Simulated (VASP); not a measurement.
# MgC2 (P4_2/mnm) in VASP: a series of runs, part 2 of 2

VASP 6.6.1. Earlier steps stand in the parts before.

## 4. Single point, PBE

This run uses another cell than the first one, of 12.45 Å³/atom, 0.960 times its volume.

Contents of INCAR:

```
SYSTEM = MgC2
PREC     = Accurate       ! precision mode
ENCUT    = 600            ! plane-wave cutoff, eV
EDIFF    = 1E-6           ! SCF threshold, eV
ISMEAR   = 0              ! smearing method
SIGMA    = 0.01           ! smearing width, eV
LREAL    = .FALSE.        ! projectors in reciprocal space
LASPH    = .TRUE.         ! aspherical terms in the spheres
NELM     = 120            ! most SCF steps
ALGO     = Normal         ! electronic algorithm
ISIF     = 2              ! what is computed and relaxed
LWAVE    = .FALSE.        ! write WAVECAR
LCHARG   = .FALSE.        ! write CHGCAR
GGA      = PE             ! functional
NBANDS   = 27             ! bands
GGA_COMPAT= .FALSE.
```

Contents of KPOINTS:

```
Automatic mesh
0
G
  4 4 4
  0 0 0
```

Contents of POSCAR:

```
MgC2
1.0
    3.8973815762      0.0000000000      0.0000000000
    0.0000000000      3.8973815762      0.0000000000
    0.0000000000      0.0000000000      4.9196876430
Mg C
2 4
Direct
    0.5000000000      0.5000000000      0.0000000000
    0.0000000000      0.0000000000      0.5000000000
    0.8876550000      0.8876550000      0.0000000000
    0.6123450000      0.3876550000      0.5000000000
    0.1123450000      0.1123450000      0.0000000000
    0.3876550000      0.6123450000      0.5000000000
```

Potentials or basis: VASP PAW PBE potentials, release 64 (Mg_sv, C).

Launch:

```
> cat potpaw_PBE.64/Mg_sv/POTCAR potpaw_PBE.64/C/POTCAR > POTCAR
> mpirun -np 1 vasp_std > vasp.out
```

OUTCAR:

```text
SYSTEM = MgC2
   PREC = Accurate
   ENCUT = 600
   EDIFF = 1E-6
   ISMEAR = 0
   LREAL = .FALSE.
   LASPH = .TRUE.
   NELM = 120
   ISIF = 2
   GGA = PE

 ion  position               nearest neighbor table
   1  0.500  0.500  0.000-   3 2.14   5 2.14
   2  0.000  0.000  0.500-   4 2.14   6 2.14
   3  0.888  0.888  0.000-   5 1.24   1 2.14
   4  0.612  0.388  0.500-   6 1.24   2 2.14
   5  0.112  0.112  0.000-   3 1.24   1 2.14
   6  0.388  0.612  0.500-   4 1.24   2 2.14

  LATTYP: Found a simple tetragonal cell.
 ALAT       =     3.8973815762
 C/A-ratio  =     1.2623058704

  Lattice vectors:

 A1 = (   3.8973815762,   0.0000000000,   0.0000000000)
 A2 = (   0.0000000000,   3.8973815762,   0.0000000000)
 A3 = (   0.0000000000,   0.0000000000,   4.9196876430)

Analysis of symmetry for initial positions (statically):
=====================================================================
 Subroutine PRICEL returns:
 Original cell was already a primitive cell.

 Routine SETGRP: Setting up the symmetry group for a
[... 171 lines left out ...]

 E-fermi :   1.3741     XC(G=0):  -9.8257

 val. band max:        1.2201460703   @ k =   0.5000   0.5000   0.5000
 cond. band min:       3.7433167220   @ k =   0.0000   0.0000   0.0000
 fundamental gap:      2.5231706516
 Fermi energy:         1.3741346749

 k-point     1 :       0.0000    0.0000    0.0000
  band No.  band energies     occupation
      1     -72.1564      2.00000
      2     -72.1561      2.00000
      3     -38.9810      2.00000
      4     -38.9810      2.00000
      5     -38.9523      2.00000
      6     -38.9476      2.00000
[... 529 lines left out ...]
     26      11.9492      0.00000
     27      11.9734      0.00000

------------------------ aborting loop because EDIFF is reached ----------------------------------------

  FORCE on cell =-STRESS in cart. coord.  units (eV):
  Direction    XX          YY          ZZ          XY          YZ          ZX
  --------------------------------------------------------------------------------------
  -------------------------------------------------------------------------------------
  Total        2.8321988      2.8321988      1.0146536     -0.0000000      0.0000000      0.0000000
  in kB       60.7226803     60.7226803     21.7542933     -0.0000000      0.0000000      0.0000000
  external PRESSURE =      47.7332179 kB  Pullay stress =       0.0000000 kB

 VOLUME and BASIS-vectors are now :
 -----------------------------------------------------------------------------
  energy-cutoff  :      600.00
  volume of cell :       74.73
      direct lattice vectors                 reciprocal lattice vectors
     3.897381576  0.000000000  0.000000000     0.256582524  0.000000000  0.000000000
     0.000000000  3.897381576  0.000000000     0.000000000  0.256582524  0.000000000
     0.000000000  0.000000000  4.919687643     0.000000000  0.000000000  0.203264937

 POSITION                                       TOTAL-FORCE (eV/Angst)
 -----------------------------------------------------------------------------------
      1.94869      1.94869      0.00000         0.000000     -0.000000     -0.000000
      0.00000      0.00000      2.45984         0.000000     -0.000000     -0.000000
      3.45953      3.45953      0.00000        -0.786070     -0.786070      0.000000
      2.38654      1.51084      2.45984         0.786070     -0.786070     -0.000000
      0.43785      0.43785      0.00000         0.786070      0.786070     -0.000000
      1.51084      2.38654      2.45984        -0.786070      0.786070     -0.000000
 -----------------------------------------------------------------------------------
    total drift:                                0.000000     -0.000000     -0.000000

  FREE ENERGIE OF THE ION-ELECTRON SYSTEM (eV)
  ---------------------------------------------------
  free  energy   TOTEN  =       -37.3689938275 eV

  energy  without entropy=      -37.3689938275  energy(sigma->0) =      -37.36899383
```

OSZICAR:

```text
N       E                     dE             d eps       ncg     rms          rms(c)
DAV:   1     0.312828491035E+03    0.31283E+03   -0.23141E+04  1060   0.154E+03
DAV:   2    -0.873323479302E+01   -0.32156E+03   -0.31156E+03  1149   0.426E+02
DAV:   3    -0.396247255181E+02   -0.30891E+02   -0.30597E+02  1527   0.981E+01
DAV:   4    -0.430582637685E+02   -0.34335E+01   -0.33981E+01  1387   0.292E+01
DAV:   5    -0.433453583852E+02   -0.28709E+00   -0.28708E+00  1390   0.519E+00    0.137E+01
DAV:   6    -0.379261288024E+02    0.54192E+01   -0.81283E+00  1054   0.133E+01    0.637E+00
DAV:   7    -0.373657433976E+02    0.56039E+00   -0.33079E+00  1325   0.816E+00    0.255E+00
DAV:   8    -0.373848937888E+02   -0.19150E-01   -0.39562E-01  1106   0.328E+00    0.619E-01
DAV:   9    -0.373682172084E+02    0.16677E-01   -0.59308E-02  1152   0.126E+00    0.203E-01
DAV:  10    -0.373689260447E+02   -0.70884E-03   -0.40450E-03  1283   0.313E-01    0.645E-02
DAV:  11    -0.373689966513E+02   -0.70607E-04   -0.30473E-04  1300   0.106E-01    0.243E-02
DAV:  12    -0.373689944514E+02    0.22000E-05   -0.23323E-05  1244   0.376E-02    0.105E-02
DAV:  13    -0.373689938275E+02    0.62389E-06   -0.91189E-06  1099   0.187E-02
   1 F= -.37368994E+02 E0= -.37368994E+02  d E =-.183755-106
```

stdout:

```text
POSCAR found type information on POSCAR MgC
 POSCAR found :  2 types and       6 ions
 scaLAPACK will be used
 LDA part: xc-table for (Slater+PW92), standard interpolation
 POSCAR, INCAR and KPOINTS ok, starting setup
 FFT: planning ... GRIDC
 FFT: planning ... GRID_SOFT
 FFT: planning ... GRID
 WAVECAR not read
 entering main loop
```

Wall time 31 s (1 thread of AMD EPYC 9R45 (Zen 5), shared host); peak memory 0.17 GiB.

Results:

* Free energy: -37.3690 eV
* Pressure: 4.8 GPa
* Largest force: 1.112 eV/Å
* Band gap on the k mesh: 2.52 eV, indirect (least direct gap 2.94 eV)

Forces in eV/Å, atoms in the order of the input:
```
Mg   0.000  0.000  0.000
Mg   0.000  0.000  0.000
C   -0.786 -0.786  0.000
C    0.786 -0.786  0.000
C    0.786  0.786  0.000
C   -0.786  0.786  0.000
```

Levels at points of the mesh, in eV from the valence-band top:
```
           k point  band 16  band 17  band 18  band 19  band 20  band 21
(0.00, 0.00, 0.00)    -0.49    -0.41    -0.41     2.52     5.30     5.67
(0.50, 0.00, 0.00)    -1.71    -0.33    -0.33     5.46     5.46     5.56
(0.50, 0.50, 0.00)    -1.77    -0.98    -0.98     3.91     3.91     6.84
(0.00, 0.00, 0.50)    -0.81    -0.36    -0.36     3.63     3.63     5.85
(0.50, 0.00, 0.50)    -1.34    -0.76    -0.76     4.11     4.11     6.58
(0.50, 0.50, 0.50)    -2.70     0.00     0.00     5.31     5.31     7.97
```

Caveat: the cutoff is under 1.25 times the usual one of these potentials, so pressure, stress and relaxed cells hold a basis-set (Pulay) error; forces of over 1 eV/Å act on the atoms, so gaps and moduli don't describe the material at rest. As with any semilocal functional, this PBE gap is likely too small.

## 5. The runs side by side

| cell | gap on the mesh (eV) | pressure (GPa) | largest force (eV/Å) |
| --- | --- | --- | --- |
| a = 3.951, b = 3.951, c = 4.987 Å, 6 atoms | 2.58 | -0.4 | 0.02 |
| a = 3.842, b = 3.842, c = 4.850 Å, 6 atoms | 2.46 | 11.0 | 2.40 |
| a = 3.897, b = 3.897, c = 4.920 Å, 6 atoms | 2.52 | 4.8 | 1.11 |

Alike in all rows: task single point; level PBE; potentials or basis VASP PAW PBE potentials, release 64 (Mg_sv, C); no spin polarisation; k mesh 4 × 4 × 4; cutoff (eV) 600; smearing gaussian 0.01 eV.

Caveats: the cutoff is under 1.25 times the usual one of these potentials, so pressure, stress and relaxed cells hold a basis-set (Pulay) error; forces of over 1 eV/Å act on the atoms, so gaps and moduli don't describe the material at rest (some runs).

Total energies depend on the potentials used, so only differences within one code and one set of settings carry meaning.

Refining the calculation:

A setting needs another look in the VASP runs behind these results. With these potentials the plane-wave cutoff is too low for an accurate stress. An incomplete basis shows most in the stress, where it acts as a false pressure (Pulay stress), and so also in a relaxed cell. The usual choice for stresses is about 1.3 times the largest ENMAX.

The runs in the next table were repeated with the change shown and all else as before.

| run | change | quantity | first run | second run |
| --- | --- | --- | --- | --- |
| MgC2, PBE, 4×4×4 mesh, Mg_sv, input cell of 11.94 Å³ per atom; its input isn't in this part, but step 5 uses its results | ENCUT 600 → 650 | pressure (GPa) | 10.99 | 10.78 |
| step 4: MgC2, PBE, 4×4×4 mesh, Mg_sv, input cell of 12.45 Å³ per atom | ENCUT 600 → 650 | pressure (GPa) | 4.77 | 4.58 |
| MgC2, PBE, 4×4×4 mesh, Mg_sv, input cell of 12.97 Å³ per atom; its input isn't in this part, but step 5 uses its results | ENCUT 600 → 650 | pressure (GPa) | -0.35 | -0.54 |

As far as this setting goes, the second runs' values are the better ones. The other settings and the input cells are as before, and weren't tested. What the text above works out from the first values needs another look.

All runs used VASP 6.6.1, the later ones in a build with local bug fixes that don't change this comparison. The second runs took 17 s to 40 s each on one core of an Intel Xeon, on a shared host.
